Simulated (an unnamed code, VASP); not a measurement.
# One calculation of Al5C, two programs

```
CELL_PARAMETERS angstrom
0.00000 3.63683 3.63683
3.63683 0.00000 3.63683
3.63683 3.63683 0.00000
ATOMIC_POSITIONS crystal
Al 0.75000 0.75000 0.75000
Al 0.37537 0.37537 0.87390
Al 0.37537 0.87390 0.37537
Al 0.87390 0.37537 0.37537
Al 0.37537 0.37537 0.37537
C 0.00000 0.00000 0.00000
```

Change from the starting cell: species swapped into the HoCu5 type (F-43m, No. 216).

Alike in both runs: task relaxation of cell and atoms; functional PBE; k mesh 10 × 10 × 10; occupations gaussian, width 0.1 eV; no spin polarisation.

|  | VASP | unnamed code |
| --- | --- | --- |
| version | VASP 6.6.1 | unnamed code |
| potentials or method | VASP PAW PBE potentials, release 64 (Al, C) | scalar-relativistic, plane waves, PAW |
| plane-wave cutoff (eV) | 600 | 420 |
| valence electrons in the cell | 19 | 19 |

The unnamed code gave:

```
gap on the k mesh at the Fermi level, each at its own relaxed structure (eV) : none
relaxed volume (Å³/atom)                                                     : 16.34
relaxed cell length with the largest relative difference (Å)                 : 5.175
energy change over the relaxation (meV/atom)                                 : -1
```

Which values does VASP return?

gap on the k mesh at the Fermi level, each at its own relaxed structure (eV): none; relaxed volume (Å³/atom): 16.33; relaxed cell length with the largest relative difference (Å): 5.175; energy change over the relaxation (meV/atom): -1.

A gap of «none» marks a metal or a gap that the smearing closes.

Caveats: the bands computed are all filled at some k points, so no gap is given.

How long it took:

- unnamed code: 10 s of wall time on 1 thread of an AMD EPYC 9R45 (Zen 5), started by `dft run input.yaml --threads 1 --pin off --max-ram 2048MiB --backend cpu --events-out ev --progress --plain --runs-dir out`.

Each time is that of a single run on a shared host, so it is rough. The unnamed code's time covers its whole relaxation, of 4 steps. The unnamed code was a development build. These times show the scale of the cost.

A closer look at the VASP input:

The output of the VASP run above holds a warning:

```
Your highest band is occupied at some k-points! Unless you are
performing a calculation for an insulator or semiconductor, without
unoccupied bands, you have included TOO FEW BANDS!! Please increase
the parameter NBANDS in file INCAR to ensure that the highest band
is unoccupied at all k-points. It is always recommended to include
a few unoccupied bands to accelerate the convergence of
molecular-dynamics runs (even for insulators or semiconductors),
since the presence of unoccupied bands improves wavefunction
prediction and helps to suppress 'band-crossings'.
```

With 13 bands the highest one wasn't always empty. A run without an empty band can't tell whether further states should be occupied, and if they should, its results are off.

So the calculation was run again with this line in the INCAR, and nothing else changed:

```
NBANDS = 19
```

The warning no longer appears.

|  | first run | second run |
| --- | --- | --- |
| relaxed volume per atom (Å³) | 16.33 | 16.34 |
| relaxed length of the first cell vector (Å) | 5.175 | 5.175 |

Here the values hardly move, which could only be known by checking.

Both runs used VASP 6.6.1, the later one in a build with local bug fixes.
